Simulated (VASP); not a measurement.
# NaH (Pm-3m) in VASP: a series of runs

NaH is run at these levels: PBE; tasks: G0W0 quasiparticle levels.

All numbers are computed with VASP 6.6.1; they aren't measurements. Logs are shortened: lines on timing, memory, paths and dates and some standing lists are left out, and cuts for length are marked.

### Step 1. The cell of the first run

The structure is cubic, space group Pm-3m (No. 221). The conventional cell has a = 2.932 Å, b = 2.932 Å, c = 2.932 Å, α = 90.00°, β = 90.00°, γ = 90.00°. Within 3.4 Å of Na (site symmetry m-3m) lie 8 H at 2.54 Å and 6 Na at 2.93 Å. Within 3.4 Å of H (site symmetry m-3m) lie 8 Na at 2.54 Å and 6 H at 2.93 Å.

### Step 2. G0W0 quasiparticle levels, PBE

Input file POSCAR:

```
NaH
1.0
    2.9323912055      0.0000000000      0.0000000000
    0.0000000000      2.9323912055      0.0000000000
    0.0000000000      0.0000000000      2.9323912055
Na H
1 1
Direct
    0.0000000000      0.0000000000      0.0000000000
    0.5000000000      0.5000000000      0.5000000000
```

Input file INCAR.step1:

```
SYSTEM = NaH
ALGO     = Normal         ! electronic algorithm
EDIFF    = 1E-8           ! SCF threshold, eV
ENCUT    = 500            ! plane-wave cutoff, eV
GGA      = PE             ! functional
ISMEAR   = 0              ! smearing method
LASPH    = .True.         ! aspherical terms in the spheres
LCHARG   = .False.        ! write CHGCAR
LREAL    = .False.        ! projectors in reciprocal space
LWAVE    = .True.         ! write WAVECAR
NELM     = 60             ! most SCF steps
PREC     = Accurate       ! precision mode
SIGMA    = 0.01           ! smearing width, eV
```

Input file INCAR.step2:

```
SYSTEM = NaH
ALGO     = Exact          ! electronic algorithm
EDIFF    = 1E-8           ! SCF threshold, eV
ENCUT    = 500            ! plane-wave cutoff, eV
GGA      = PE             ! functional
ISMEAR   = 0              ! smearing method
ISTART   = 1            
LASPH    = .True.         ! aspherical terms in the spheres
LCHARG   = .False.        ! write CHGCAR
LOPTICS  = .True.         ! frequency-dependent dielectric function
LREAL    = .False.        ! projectors in reciprocal space
LWAVE    = .True.         ! write WAVECAR
NBANDS   = 143            ! bands
NELM     = 1              ! most SCF steps
PREC     = Accurate       ! precision mode
SIGMA    = 0.01           ! smearing width, eV
```

Input file INCAR.step3:

```
SYSTEM = NaH
ALGO     = EVGW0          ! electronic algorithm
EDIFF    = 1E-8           ! SCF threshold, eV
ENCUT    = 500            ! plane-wave cutoff, eV
ENCUTGW  = 180.0          ! cutoff of the response function
GGA      = PE             ! functional
ISMEAR   = 0              ! smearing method
ISTART   = 1            
LASPH    = .True.         ! aspherical terms in the spheres
LCHARG   = .False.        ! write CHGCAR
LREAL    = .False.        ! projectors in reciprocal space
LWAVE    = .False.        ! write WAVECAR
NBANDS   = 143            ! bands
NBANDSGW = 13           
NELMGW   = 1            
NOMEGA   = 48             ! frequency points
PREC     = Accurate       ! precision mode
PRECFOCK = Fast         
SIGMA    = 0.01           ! smearing width, eV
```

Input file KPOINTS:

```
k-points
0
Gamma
  6 6 6
  0 0 0
```

Potentials or basis: VASP PAW PBE potentials, release 64 (Na_sv_GW, H_GW).

Started as:

```bash
cat potpaw_PBE.64/Na_sv_GW/POTCAR potpaw_PBE.64/H_GW/POTCAR > POTCAR
cp INCAR.step1 INCAR
mpirun -np 1 vasp_std > vasp.out
cp INCAR.step2 INCAR
mpirun -np 1 vasp_std > vasp.out
cp INCAR.step3 INCAR
mpirun -np 1 vasp_std > vasp.out
```

OUTCAR:

```text
SYSTEM = NaH
   EDIFF = 1E-8
   ENCUT = 500
   ENCUTGW = 180.0
   GGA = PE
   ISMEAR = 0
   ISTART = 1
   LASPH = .True.
   LREAL = .False.
   NELMGW = 1
   PREC = Accurate
   PRECFOCK = Fast

 ion  position               nearest neighbor table
   1  0.000  0.000  0.000-
   2  0.500  0.500  0.500-

  LATTYP: Found a simple cubic cell.
 ALAT       =     2.9323912055

  Lattice vectors:

 A1 = (   2.9323912055,   0.0000000000,   0.0000000000)
 A2 = (   0.0000000000,   2.9323912055,   0.0000000000)
 A3 = (   0.0000000000,   0.0000000000,   2.9323912055)

Analysis of symmetry for initial positions (statically):
=====================================================================
 Subroutine PRICEL returns:
 Original cell was already a primitive cell.

 Routine SETGRP: Setting up the symmetry group for a
 simple cubic supercell.

 Subroutine GETGRP returns: Found 48 space group operations
 (whereof 48 operations were pure point group operations)
 out of a pool of 48 trial point group operations.

The static configuration has the point symmetry O_h .

Analysis of symmetry for dynamics (positions and initial velocities):
=====================================================================
 Subroutine PRICEL returns:
 Original cell was already a primitive cell.

 Routine SETGRP: Setting up the symmetry group for a
 simple cubic supercell.

 Subroutine GETGRP returns: Found 48 space group operations
 (whereof 48 operations were pure point group operations)
 out of a pool of 48 trial point group operations.

The dynamic configuration has the point symmetry O_h .

 Subroutine INISYM returns: Found 48 space group operations
 (whereof 48 operations are pure point group operations),
 and found     1 'primitive' translations

----------------------------------------------------------------------------------------
[... 87 lines left out ...]
   NELM   =     60;   NELMIN=  2; NELMDL=  0     # of ELM steps
   EDIFF  = 0.1E-07   stopping-criterion for ELM
   LREAL  =      F    real-space projection
   EDIFFG = 0.1E-06   stopping-criterion for IOM
   NSW    =      0    number of steps for IOM
   IBRION =     -1    ionic relax: 0-MD 1-quasi-New 2-CG
   NFREE  =      0    steps in history (QN), initial steepest desc. (CG)
   ISIF   =      0    stress and relaxation
   ISYM   =      3    0-nonsym 1-usesym 2-fastsym
   POTIM  = 0.5000    time-step for ionic-motion
   TEBEG  =    0.0;   TEEND  =   0.0 temperature during run
   PSTRESS=    0.0 pullay stress
   NELECT =      10.0000    total number of electrons
   NUPDOWN=      -1.0000    fix difference up-down
   EMIN   =  10.00;   EMAX   =-10.00  energy-range for DOS
   EFERMI =   0.00;   METHOD = LEGACY
   ISMEAR =     0;   SIGMA  =   0.01  broadening in eV -4-tet -1-fermi 0-gaus
   EFERMI_NEDOS =   21; number of points for ismear=-14 and -15
   IALGO  =     38    algorithm
   IMIX   =      4    mixing-type and parameters
     AMIX     =   0.40;   BMIX     =  1.00
     AMIX_MAG =   1.60;   BMIX_MAG =  1.00
  volume/ion in A,a.u.               =      12.61        85.08
  Fermi-wavevector in a.u.,A,eV,Ry     =   1.202780  2.272925 19.683278  1.446680
  Thomas-Fermi vector in A             =   2.338552
   LORBIT       =      0    0 simple, 1 ext, 2 COOP (PROOUT), +10 PAW based schemes
   GGA     = PE    functional components
   LHFCALC =     T    Hartree Fock is set to
   PRECFOCK=fast      Normal, Fast or Accurate (Low or Medium for compatibility)
   ENCUT4O =  -1.0   cutoff for four orbital integrals eV
   NKREDX  =     1    reduce k-point grid by
   NKREDY  =     1    reduce k-point grid by
   NKREDZ  =     1    reduce k-point grid by
   AEXX    =    1.0000 exact exchange contribution
   HFSCREEN=    0.0000 screening length (either q_TF or 0.3 A-1)
   HFSCREENC=   0.0000 screening length for correlation (either q_TF or 0.3 A-1)
   ENCUTFOCK=  -1.0 apply spherical cutoff to Coloumb kernel
   IVDW    =     0    specifies the selected vdW correction
   LEPSILON=     F    determine dielectric tensor
   LRPA    =     F    only Hartree local field effects (RPA)
   LRPAFORCE           =     F    calculate RPA forces
   ENCUTGW             = 180.0    cutoff for response function in eV
   ENCUTGWSOFT         = 144.0    soft cutoff for Coulomb kernel in GW response function in eV
   ENCUTLF             =  -1.0    cutoff for local field effects
   NELMGW              =     1    number of iterations in solving QP/BSE equation
   NELMHF              =     1    number of iterations in the inner HF iteration
   NKREDLFX            =     1    NKREDLFY  =   1   NKREDLFZ  =   1
 non-spin polarized calculation
 Gauss-broadening in eV      SIGMA  =   0.01
  energy-cutoff  :      500.00
  volume of cell :       25.22
 maximum number of plane-waves:       656
 NGX is ok and might be reduce to    24
  NGX = 12; NGY = 12; NGZ = 12
   NGX = 11   NGY = 11   NGZ = 11
 maximum number of plane-waves:       150

 QP shifts <psi_nk| G(iteration)W_0 |psi_nk>: iteration 1
 for sc-GW calculations column KS-energies equals QP-energies in previous step
 and V_xc(KS)=  KS-energies - (<T + V_ion + V_H > + <T+V_H+V_ion>^1  + <V_x>^1)

 k-point   1 :       0.0000    0.0000    0.0000
  band No.  KS-energies  QP-energies   sigma(KS)   V_xc(KS)     V^pw_x(r,r')   Z            occupation Imag(sigma)

      1     -51.3623     -59.2400     -40.1362     -29.2430     -49.1002       0.7232       2.0000       0.6785
      2     -23.2163     -28.1302     -34.9990     -28.4395     -41.4780       0.7491       2.0000       0.4037
      3     -23.2163     -28.1302     -34.9990     -28.4395     -41.4780       0.7491       2.0000       0.4037
      4     -23.2163     -28.1302     -34.9990     -28.4395     -41.4780       0.7491       2.0000       0.4037
      5      -4.6693      -6.3716     -11.4176      -9.0790     -14.1875       0.7279       2.0000       0.7226
      6      10.2243      11.3183      -9.8750     -11.3330      -5.2110       0.7503       0.0000      -0.6610
      7      12.4080      13.0069      -5.8718      -6.6247      -1.4158       0.7956       0.0000      -0.7938
      8      12.4080      13.0069      -5.8718      -6.6247      -1.4158       0.7956       0.0000      -0.7938
      9      14.0099      15.1009      -7.2293      -8.5674      -2.8852       0.8153       0.0000      -0.8909
     10      14.0099      15.1009      -7.2293      -8.5674      -2.8852       0.8153       0.0000      -0.8909
     11      14.0099      15.1009      -7.2293      -8.5674      -2.8852       0.8153       0.0000      -0.8909
     12      27.2628      28.6319      -6.5185      -8.1454      -1.8234       0.8415       0.0000      -1.3347
     13      27.2628      28.6319      -6.5185      -8.1454      -1.8234       0.8415       0.0000      -1.3347
[... 310 lines left out ...]
      1     -51.3190     -59.3216     -40.2034     -29.3120     -49.1698       0.7348       2.0000       0.6711
      2     -23.3467     -28.2165     -34.7241     -28.1856     -41.1918       0.7448       2.0000       0.4077
      3     -23.3467     -28.2165     -34.7241     -28.1856     -41.1918       0.7448       2.0000       0.4077
      4     -23.3467     -28.2165     -34.7241     -28.1856     -41.1918       0.7448       2.0000       0.4077
      5       1.3553      -0.0976     -13.3266     -11.4230     -14.3065       0.7632       2.0000       0.2084
      6       8.2770       9.0445      -6.2783      -7.2413      -2.6458       0.7969       0.0000      -0.3456
      7       8.2770       9.0445      -6.2783      -7.2413      -2.6458       0.7969       0.0000      -0.3456
      8       8.2770       9.0445      -6.2783      -7.2413      -2.6458       0.7969       0.0000      -0.3456
      9      10.6196      11.4746      -7.4228      -8.5149      -3.1583       0.7828       0.0000      -0.6333
     10      10.6196      11.4746      -7.4228      -8.5149      -3.1583       0.7828       0.0000      -0.6333
     11      10.6196      11.4746      -7.4228      -8.5149      -3.1583       0.7828       0.0000      -0.6333
     12      17.8170      19.8392      -8.1840     -10.5180      -3.6516       0.8664       0.0000      -1.1191
     13      33.2535      36.3868      -6.5659      -9.7953      -2.0295       0.9702       0.0000      -3.1888
```

OUTCAR.step2:

```text
SYSTEM = NaH
   EDIFF = 1E-8
   ENCUT = 500
   GGA = PE
[... 950 lines left out ...]
  --------------------------------------------------------------------------------------------------------------
     0.00000     3.58071     3.58071     3.58071    -0.00000    -0.00000    -0.00000
     2.72770     4.34892     4.34892     4.34892    -0.00000    -0.00000    -0.00000
     5.45540     1.37786     1.37786     1.37786    -0.00000    -0.00000    -0.00000
     8.18310    -1.19700    -1.19700    -1.19700     0.00000     0.00000     0.00000
    10.91080     0.28167     0.28167     0.28167     0.00000     0.00000    -0.00000
    13.63850     0.30154     0.30154     0.30154     0.00000     0.00000     0.00000
[... 92 lines left out ...]
   267.31461     0.99233     0.99233     0.99233     0.00000     0.00000     0.00000
   270.04231     0.99252     0.99252     0.99252     0.00000     0.00000     0.00000
```

Wall time 24 min (1 thread of AMD EPYC 7R13, shared host); peak memory 0.61 GiB.

Results:

- Band gap on the k mesh, mean-field level: 1.03 eV, indirect (least direct gap 4.51 eV)
- Quasiparticle gap: 3.24 eV
- Least direct quasiparticle gap: 6.91 eV

Mean-field levels at points of the mesh, in eV from the valence-band top:
```csv
k point,band 1,band 2,band 3,band 4,band 5,band 6,band 7,band 8,band 9
"(0.00, 0.00, 0.00)",-52.72,-24.57,-24.57,-24.57,-6.02,8.87,11.05,11.05,12.65
"(0.50, 0.00, 0.00)",-52.70,-24.76,-24.56,-24.56,-3.47,1.03,11.09,14.34,14.67
"(0.50, 0.50, 0.00)",-52.69,-24.73,-24.73,-24.54,-1.78,4.30,4.30,6.94,14.89
"(0.50, 0.50, 0.50)",-52.67,-24.70,-24.70,-24.70,0.00,6.92,6.92,6.92,9.26
```

Caveat: screening cutoff and mesh are small and nothing is extrapolated, so the quasiparticle values aren't converged.

### Step 3. G0W0 quasiparticle levels, PBE

POSCAR is that of step 2.

Changes to INCAR.step1 since step 2:

```diff
@@ -10,3 +10,3 @@
 LWAVE    = .True.         ! write WAVECAR
-NELM     = 60             ! most SCF steps
+NELM     = 80             ! most SCF steps
 PREC     = Accurate       ! precision mode
```

INCAR.step2 is that of step 2.

INCAR.step3 is that of step 2.

KPOINTS is that of step 2.

Potentials or basis: VASP PAW PBE potentials, release 64 (Na_sv_GW, H_GW).

Started as:

```bash
cat potpaw_PBE.64/Na_sv_GW/POTCAR potpaw_PBE.64/H_GW/POTCAR > POTCAR
cp INCAR.step1 INCAR
mpirun -np 1 vasp_std > vasp.out
cp INCAR.step2 INCAR
mpirun -np 1 vasp_std > vasp.out
cp INCAR.step3 INCAR
mpirun -np 1 vasp_std > vasp.out
```

OUTCAR:

```text
SYSTEM = NaH
   EDIFF = 1E-8
   ENCUT = 500
   ENCUTGW = 180.0
   GGA = PE
   ISMEAR = 0
   ISTART = 1
   LASPH = .True.
   LREAL = .False.
   NELMGW = 1
   PREC = Accurate
   PRECFOCK = Fast

 ion  position               nearest neighbor table
   1  0.000  0.000  0.000-
   2  0.500  0.500  0.500-

  LATTYP: Found a simple cubic cell.
 ALAT       =     2.9323912055

  Lattice vectors:

 A1 = (   2.9323912055,   0.0000000000,   0.0000000000)
 A2 = (   0.0000000000,   2.9323912055,   0.0000000000)
 A3 = (   0.0000000000,   0.0000000000,   2.9323912055)

Analysis of symmetry for initial positions (statically):
=====================================================================
 Subroutine PRICEL returns:
 Original cell was already a primitive cell.

 Routine SETGRP: Setting up the symmetry group for a
 simple cubic supercell.
[... 160 lines left out ...]
 non-spin polarized calculation
 Gauss-broadening in eV      SIGMA  =   0.01
  energy-cutoff  :      500.00
  volume of cell :       25.22
 maximum number of plane-waves:       656
 NGX is ok and might be reduce to    24
  NGX = 12; NGY = 12; NGZ = 12
   NGX = 11   NGY = 11   NGZ = 11
 maximum number of plane-waves:       150

 QP shifts <psi_nk| G(iteration)W_0 |psi_nk>: iteration 1
 for sc-GW calculations column KS-energies equals QP-energies in previous step
 and V_xc(KS)=  KS-energies - (<T + V_ion + V_H > + <T+V_H+V_ion>^1  + <V_x>^1)

 k-point   1 :       0.0000    0.0000    0.0000
  band No.  KS-energies  QP-energies   sigma(KS)   V_xc(KS)     V^pw_x(r,r')   Z            occupation Imag(sigma)

      1     -51.3623     -59.2400     -40.1362     -29.2430     -49.1002       0.7232       2.0000       0.6785
      2     -23.2163     -28.1302     -34.9990     -28.4395     -41.4780       0.7491       2.0000       0.4037
      3     -23.2163     -28.1302     -34.9990     -28.4395     -41.4780       0.7491       2.0000       0.4037
      4     -23.2163     -28.1302     -34.9990     -28.4395     -41.4780       0.7491       2.0000       0.4037
      5      -4.6693      -6.3716     -11.4176      -9.0790     -14.1875       0.7279       2.0000       0.7226
      6      10.2243      11.3183      -9.8750     -11.3330      -5.2110       0.7503       0.0000      -0.6610
      7      12.4080      13.0069      -5.8718      -6.6247      -1.4158       0.7956       0.0000      -0.7938
      8      12.4080      13.0069      -5.8718      -6.6247      -1.4158       0.7956       0.0000      -0.7938
      9      14.0099      15.1009      -7.2293      -8.5674      -2.8852       0.8153       0.0000      -0.8909
     10      14.0099      15.1009      -7.2293      -8.5674      -2.8852       0.8153       0.0000      -0.8909
     11      14.0099      15.1009      -7.2293      -8.5674      -2.8852       0.8153       0.0000      -0.8909
     12      27.2628      28.6315      -6.5188      -8.1454      -1.8234       0.8414       0.0000      -1.3342
     13      27.2628      28.6315      -6.5188      -8.1454      -1.8234       0.8414       0.0000      -1.3342
[... 310 lines left out ...]
      1     -51.3190     -59.3216     -40.2034     -29.3120     -49.1698       0.7348       2.0000       0.6711
      2     -23.3467     -28.2165     -34.7241     -28.1856     -41.1918       0.7448       2.0000       0.4077
      3     -23.3467     -28.2165     -34.7241     -28.1856     -41.1918       0.7448       2.0000       0.4077
      4     -23.3467     -28.2165     -34.7241     -28.1856     -41.1918       0.7448       2.0000       0.4077
      5       1.3553      -0.0976     -13.3266     -11.4230     -14.3065       0.7632       2.0000       0.2084
      6       8.2770       9.0445      -6.2783      -7.2413      -2.6458       0.7969       0.0000      -0.3456
      7       8.2770       9.0445      -6.2783      -7.2413      -2.6458       0.7969       0.0000      -0.3456
      8       8.2770       9.0445      -6.2783      -7.2413      -2.6458       0.7969       0.0000      -0.3456
      9      10.6196      11.4746      -7.4228      -8.5149      -3.1583       0.7828       0.0000      -0.6333
     10      10.6196      11.4746      -7.4228      -8.5149      -3.1583       0.7828       0.0000      -0.6333
     11      10.6196      11.4746      -7.4228      -8.5149      -3.1583       0.7828       0.0000      -0.6333
     12      17.8170      19.8392      -8.1840     -10.5180      -3.6516       0.8664       0.0000      -1.1191
     13      33.2535      36.3868      -6.5659      -9.7953      -2.0295       0.9702       0.0000      -3.1888
```

Wall time 5.5 min (1 thread of Intel Xeon Platinum 8488C (Sapphire Rapids), shared host); peak memory 0.63 GiB.

What came out:

```yaml
Band_gap_on_the_k_mesh_mean-field_level: 1.03 eV, indirect (least direct gap 4.51 eV)
Quasiparticle_gap: 3.24 eV
Least_direct_quasiparticle_gap: 6.91 eV
```

Caveat: screening cutoff and mesh are small and nothing is extrapolated, so the quasiparticle values aren't converged. A k mesh can miss the band edges.

Refining the calculation:

There is a warning in the output of one of the VASP runs behind these results (NaH, GW on PBE, 6×6×6 mesh):

```
Automatic setting of frequency mesh for GW failed. Frequency mesh
properly not suitable for determining QP energies. Consider
increasing number of kpoints.
```

The frequency grid, with NOMEGA = 48 and OMEGAMAX left to VASP, is too coarse for a Kohn–Sham gap of 1.03 eV. The warning speaks of k-points, but it appears when OMEGAMAX/NOMEGA is more than about half the Kohn–Sham gap, and a denser frequency grid ends it on the same k mesh.

So the calculation was run again with these lines in the INCAR, and nothing else changed:

```
NOMEGA = 96
OMEGAMAX = 30
```

The warning no longer appears. A third run, with NOMEGA = 192, tests whether that is enough.

|  | first run | second run | third run |
| --- | --- | --- | --- |
| quasiparticle gap (eV) | 3.24 | 3.13 | 3.12 |
| least direct quasiparticle gap (eV) | 6.91 | 6.73 | 6.72 |

The coarse grid made the gap 0.11 eV wider than the second run's. Refining further moves it by only 0.01 eV, so about 3.12 eV is the value to keep from these settings. The k mesh, the bands and the response cutoff are unchanged, so this says nothing about their convergence.

All runs used VASP 6.6.1, the later ones in a build with local bug fixes that don't change this comparison. The second took 6.2 min on one core of an Intel Xeon Platinum 8375C, on a shared host.
